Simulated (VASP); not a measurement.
# A VASP study of Mg3Sb2 (PBE): structure first, properties next, part 2 of 2

What structure and properties does PBE give Mg3Sb2, and how near are they to the measured ones? The start is a cell from a database of measured crystal structures.

VASP 6.6.1; PBE; plane waves and PAW (Mg, Sb).

Still holding for the runs below: The gap is under twice the smearing width, so the edge states are partly filled and the run can't tell a small gap from a semimetal.

So far, gap on the k-mesh (eV): step 2 (full relaxation (PBE)) 0.199; step 4 (density, ELF and potential (PBE)) 0.199; step 6 (density of states (PBE)) 0.189; step 7 (vibrations at Γ (PBE)) 0.223; step 8 (volume scan with PBE, volume scale 0.94) 0.173.

The database entry behind the starting cell differs from later determinations by our own check (about 0.5 % long), so it need not match the best structure at ambient conditions.

## 9. Volume scan with PBE, volume scale 0.96

INCAR

```
SYSTEM = Mg3Sb2
PREC = Accurate
ENCUT = 400
EDIFF = 1E-06
NELM = 100
ISMEAR = 1
SIGMA = 0.2
LREAL = .FALSE.
ALGO = Normal
GGA = PE
NBANDS = 14
LORBIT = 11
LWAVE = .FALSE.
LCHARG = .FALSE.
KPAR = 4
ISIF = 2
```

POSCAR

```
Mg3Sb2
1.0
    4.5335699785      0.0000000000      0.0000000000
   -2.2667849893      3.9261867712      0.0000000000
    0.0000000000      0.0000000000      7.1762298110
Mg Sb
3 2
Direct
    0.3333333333      0.6666666667      0.6322484047
    0.6666666667      0.3333333333      0.3677515953
    0.0000000000      0.0000000000      0.0000000000
    0.3333333333      0.6666666667      0.2255590137
    0.6666666667      0.3333333333      0.7744409863
```

KPOINTS

```
Automatic mesh
0
Gamma
6 6 3
0 0 0
```

PAW data sets: Mg and Sb (PBE family, release 64).

Run with:

```console
mpirun -np 4 vasp_std
```

The job ended after 7.8 s (4 MPI ranks of Intel Xeon Platinum 8488C (Sapphire Rapids), shared host; peak memory 0.76 GiB).

This step gave:

```
free energy (TOTEN)            : -14.58 eV
energy at zero smearing        : -14.58 eV
Fermi energy                   : 4.791 eV
pressure                       : 1.986 GPa
gap on the k-mesh              : 0.1998 eV
least direct gap on the k-mesh : 1.223 eV
```

Force by atom:

```tsv
atom	x (eV/Å)	y (eV/Å)	z (eV/Å)	size
Mg1	0.0000	0.0000	-0.0143	0.0143
Mg2	0.0000	0.0000	0.0143	0.0143
Mg3	0.0000	0.0000	0.0000	0.0000
Sb4	0.0000	0.0000	-0.0919	0.0919
Sb5	0.0000	0.0000	0.0919	0.0919
```

The pressure falls from 3.13 to 1.99 GPa.

The run ends at a pressure of 1.99 GPa, with forces up to 0.092 eV/Å.

## 10. Volume scan with PBE, volume scale 0.98

INCAR is that of step 9.

POSCAR: that of step 9 with these lines changed.

```diff
@@ -2,5 +2,5 @@
 1.0
-    4.5335699785      0.0000000000      0.0000000000
-   -2.2667849893      3.9261867712      0.0000000000
-    0.0000000000      0.0000000000      7.1762298110
+    4.5648369664      0.0000000000      0.0000000000
+   -2.2824184833      3.9532647770      0.0000000000
+    0.0000000000      0.0000000000      7.2257226151
 Mg Sb
```

KPOINTS is that of step 9.

Run with:

```console
mpirun -np 4 vasp_std
```

Wall time 7.6 s (4 MPI ranks); peak memory 0.77 GiB.

The pressure falls from 1.99 to 0.95 GPa.

The run ends at a pressure of 0.95 GPa, with forces up to 0.044 eV/Å.

## 11. Volume scan with PBE, volume scale 1

INCAR is that of step 10.

POSCAR: that of step 10 with these lines changed.

```diff
@@ -2,5 +2,5 @@
 1.0
-    4.5648369664      0.0000000000      0.0000000000
-   -2.2824184833      3.9532647770      0.0000000000
-    0.0000000000      0.0000000000      7.2257226151
+    4.5956813951      0.0000000000      0.0000000000
+   -2.2978406976      3.9799768358      0.0000000000
+    0.0000000000      0.0000000000      7.2745465462
 Mg Sb
```

KPOINTS is that of step 10.

Run with:

```console
mpirun -np 4 vasp_std
```

Elapsed: 8 s, on 4 MPI ranks; peak memory 0.75 GiB.

The pressure falls from 0.95 to 0.02 GPa.

The run ends at a pressure of 0.02 GPa, with forces up to 0.0026 eV/Å.

## 12. Volume scan with PBE, volume scale 1.02

INCAR is that of step 11.

POSCAR: that of step 11 with these lines changed.

```diff
@@ -2,5 +2,5 @@
 1.0
-    4.5956813951      0.0000000000      0.0000000000
-   -2.2978406976      3.9799768358      0.0000000000
-    0.0000000000      0.0000000000      7.2745465462
+    4.6261172582      0.0000000000      0.0000000000
+   -2.3130586292      4.0063350664      0.0000000000
+    0.0000000000      0.0000000000      7.3227237552
 Mg Sb
```

KPOINTS is that of step 11.

Run with:

```console
mpirun -np 4 vasp_std
```

It took 7.6 s on 4 MPI ranks; peak memory 0.77 GiB.

The pressure falls from 0.02 to -0.83 GPa.

The run ends at a pressure of -0.83 GPa, with forces up to 0.046 eV/Å.

## 13. Volume scan with PBE, volume scale 1.04

INCAR is that of step 12.

POSCAR: that of step 12 with these lines changed.

```diff
@@ -2,5 +2,5 @@
 1.0
-    4.6261172582      0.0000000000      0.0000000000
-   -2.3130586292      4.0063350664      0.0000000000
-    0.0000000000      0.0000000000      7.3227237552
+    4.6561578224      0.0000000000      0.0000000000
+   -2.3280789113      4.0323509582      0.0000000000
+    0.0000000000      0.0000000000      7.3702752418
 Mg Sb
```

KPOINTS is that of step 12.

Run with:

```console
mpirun -np 4 vasp_std
```

Run time: 8.2 s. Hardware: 4 MPI ranks; peak memory 0.77 GiB; 30 s of CPU time.

The pressure falls from -0.83 to -1.59 GPa.

The run ends at a pressure of -1.59 GPa, with forces up to 0.088 eV/Å.

## 14. Volume scan with PBE, volume scale 1.06

A prediction first. A parabola through the 6 pressures of evenly scaled cells so far, P = 0.01 -44.6 t +94 t² GPa with t = ln(V/V₁) and V₁ the volume at scale 1, gives -2.26 GPa at t = +0.0583.

INCAR is that of step 13.

POSCAR: that of step 13 with these lines changed.

```diff
@@ -2,5 +2,5 @@
 1.0
-    4.6561578224      0.0000000000      0.0000000000
-   -2.3280789113      4.0323509582      0.0000000000
-    0.0000000000      0.0000000000      7.3702752418
+    4.6858156782      0.0000000000      0.0000000000
+   -2.3429078392      4.0580354147      0.0000000000
+    0.0000000000      0.0000000000      7.4172209358
 Mg Sb
```

KPOINTS is that of step 13.

Run with:

```console
mpirun -np 4 vasp_std
```

Wall time 8 s (4 MPI ranks); peak memory 0.85 GiB.

The pressure falls from -1.59 to -2.28 GPa. The parabola predicted -2.26 GPa, +0.01 GPa off.

## 15. Comparing the runs

Times are for 4 MPI ranks of Intel Xeon Platinum 8488C (Sapphire Rapids), shared host. Results by setting:

```tsv
no.	volume scale	energy above the lowest point (meV/atom)	pressure (GPa)	time	memory (GiB)
1	0.94	14.97	3.133	7.2 s	0.76
2	0.96	6.49	1.986	7.8 s	0.76
3	0.98	1.61	0.9507	7.6 s	0.77
4	1	0	0.01532	8 s	0.75
5	1.02	1.34	-0.8294	7.6 s	0.77
6	1.04	5.35	-1.591	8.2 s	0.77
7	1.06	11.77	-2.276	8 s	0.85
```

## 16. Fit for PBE

This step: Birch-Murnaghan fit, PBE; plane waves and PAW (VASP 6.6.1).

Derived from the runs above.

Numbers from this step:

```
pressure derivative of the bulk modulus : 4.027
r.m.s. error of the fit                 : 9.22e-7 eV/atom
minimum inside the sampled range        : yes
bulk modulus                            : 44.25 GPa
equilibrium volume of the fit           : 26.63 Å³/atom
```

Table of energy above the fitted minimum by volume:

```tsv
volume (Å³/atom)	energy above the fitted minimum (eV/atom)
25.01	0.0150
25.55	0.00649
26.08	0.00161
26.61	6.4e-7
27.14	0.00134
27.68	0.00535
28.21	0.0118
```

The fitted volume lies +0.06 % from the relaxed one. The atoms bear forces along the scan, since they were held; freeing them would lower the modulus.

## 17. What came out

```
relaxed volume                                             : 26.61 Å³/atom
relaxed conventional cell a, b, c                          : 4.596, 4.596, 7.275 Å; angles 90.0, 90.0, 120.0°
space group after relaxing, within 0.02 Å                  : P-3m1 (No. 164)
band gap                                                   : 0.199 eV, indirect (least direct gap of that run 1.01 eV)
gap among the points of the DOS mesh alone, an upper bound : 0.189 eV
highest zone-centre mode                                   : 241 cm⁻¹
bulk modulus from the fit                                  : 44.3 GPa
volume from the fit                                        : 26.6 Å³/atom
```

**Reading.** With PBE, Mg3Sb2 relaxes to 26.61 Å³/atom in space group P-3m1 (held by the symmetry of the run), has an indirect gap of 0.199 eV and has a bulk modulus of 44.3 GPa at fixed shape and positions, an upper bound. Against the listed cell the volume lies +1.0 % (a +0.3 %, c +0.4 %). Band structure (PBE): The path shows an indirect gap of 0.20 eV (valence top at Γ, conduction bottom between L and M). The least direct gap is 1.01 eV. Vibrations at Γ (PBE): The highest mode in this list at Γ, 240.6 cm⁻¹, is mostly motion of Mg (97 % of the kinetic energy). Spin-orbit coupling is left out, and with elements this heavy it would split and shift bands near the edges, and it can change the kind of a small gap. Modes at Γ alone can't show that the crystal is stable at other wave vectors, and the LO-TO splitting is not included. No search among competing phases was made, and a listed structure need not be the one stable at ambient conditions. All values are for a static lattice at zero temperature.

Comparison with the measured values:

```
              quantity  measured             PBE
lattice constant a (Å)   4.56187  4.596 (+0.7 %)
lattice constant c (Å)   7.22944  7.275 (+0.6 %)
```

Measured values from pmc:6226478 (2018).

How well it matches: The lattice constant a is off by +0.7 %: fair agreement. The lattice constant c is off by +0.6 %: good agreement. The grades are ours: good and fair within 0.7 and 1.5 % for the lattice constant a and 0.8 and 2 % for the lattice constant c. For lattice constants the calculation has a static lattice, without zero-point motion or thermal expansion (measured at up to 299 K). As a rule both would widen the computed cell, so the excess over experiment is if anything larger than shown.

## A fault in the set-up: a gap that belongs to the k points

The run discussed here is from an earlier part, so its input isn't shown above.

The gap of the band run of Mg3Sb2 at PBE is read on a 6×6×3 mesh and some extra points. That only samples the bands. Where the band edges lie between the points the gap comes out too wide, and bands that touch or cross can seem to have a gap. VASP doesn't warn of that.

Below, "first run" is the band run of Mg3Sb2 at PBE. The reruns are single points on the cell at which that run ended, with a narrow smearing, on meshes that are multiples of six and so hold the zone's halves and thirds. KPOINTS_OPT then adds 5×5×5 grids round the band edges found so far. The grids follow the edges, and get three times finer whenever they enclose them. Changes from the first run's INCAR to the rerun's:

```diff
-ISMEAR = 1
+ISMEAR = 0
-SIGMA = 0.2
+SIGMA = 0.01
```

The rerun's KPOINTS:

```
Automatic mesh
0
Gamma
18 18 12
0 0 0
```

The runs side by side:

| run | k mesh | extra k points | gap (eV) | direct gap (eV) | wall time |
| --- | --- | --- | --- | --- | --- |
| first run | 6×6×3 | 144 | 0.199 | 1.007 | 29 s on 4 ranks |
| the same again | 6×6×3 | 144 | 0.199 | 1.007 | 46 s on 4 ranks |
| test | 12×12×6 | 0 | 0.077 | 1.010 | 44 s on 4 ranks |
| test | 18×18×12 | 0 | 0.091 | 1.010 | 2 min on 4 ranks |
| test | 18×18×12 | 250 | 0.077 | 1.010 | 2.7 min on 4 ranks |
| test | 18×18×12 | 250 | 0.076 | 1.010 | 3.2 min on 4 ranks |
| test | 18×18×12 | 250 | 0.075 | 1.010 | 2.5 min on 4 ranks |
| rerun | 18×18×12 | 250 | 0.075 | 1.010 | 3.1 min on 4 ranks |

The last two rows agree within 0.001 eV, so the tabulated values have converged to about that. The first run was on 4 MPI ranks of Intel Xeon Platinum 8488C (Sapphire Rapids), shared host. The later ones used another build of VASP 6.6.1, on AMD EPYC (Zen 3 and Zen 4) in virtual machines on shared hosts, so their times compare only roughly.

The gap is 0.075 eV, where the first sampling gave 0.199 eV. The valence top lies at (0, 0, 0) and the conduction bottom at (0, 0.418, 0.341), so the gap is indirect, 934 meV below the smallest direct one found. That replaces what is said above of this gap's size, kind and place. The search is local, so a pocket that none of the meshes came near could still be missed. Any other gap in this study is an upper bound in the same way, and wasn't redone in this section.

[Lines on the potential files, build, host, timing and source positions are cut from VASP's logs without a mark.]

[Logs are printed without paths, hosts, clocks, repeated set-up lines and the standing remarks that a program may print on its own settings, such as how far it seeks lower states.]

[Hosts, paths, dates, database ids (printed as entryN), source tags and the programs' standing remarks are cut or masked in the printed files.]

[A measured line is paired with the nearest computed mode of its activity, which favours agreement.]

[In band tables of VASP the shares of atoms and orbitals are scaled to a sum of 1 inside the atoms' spheres.]
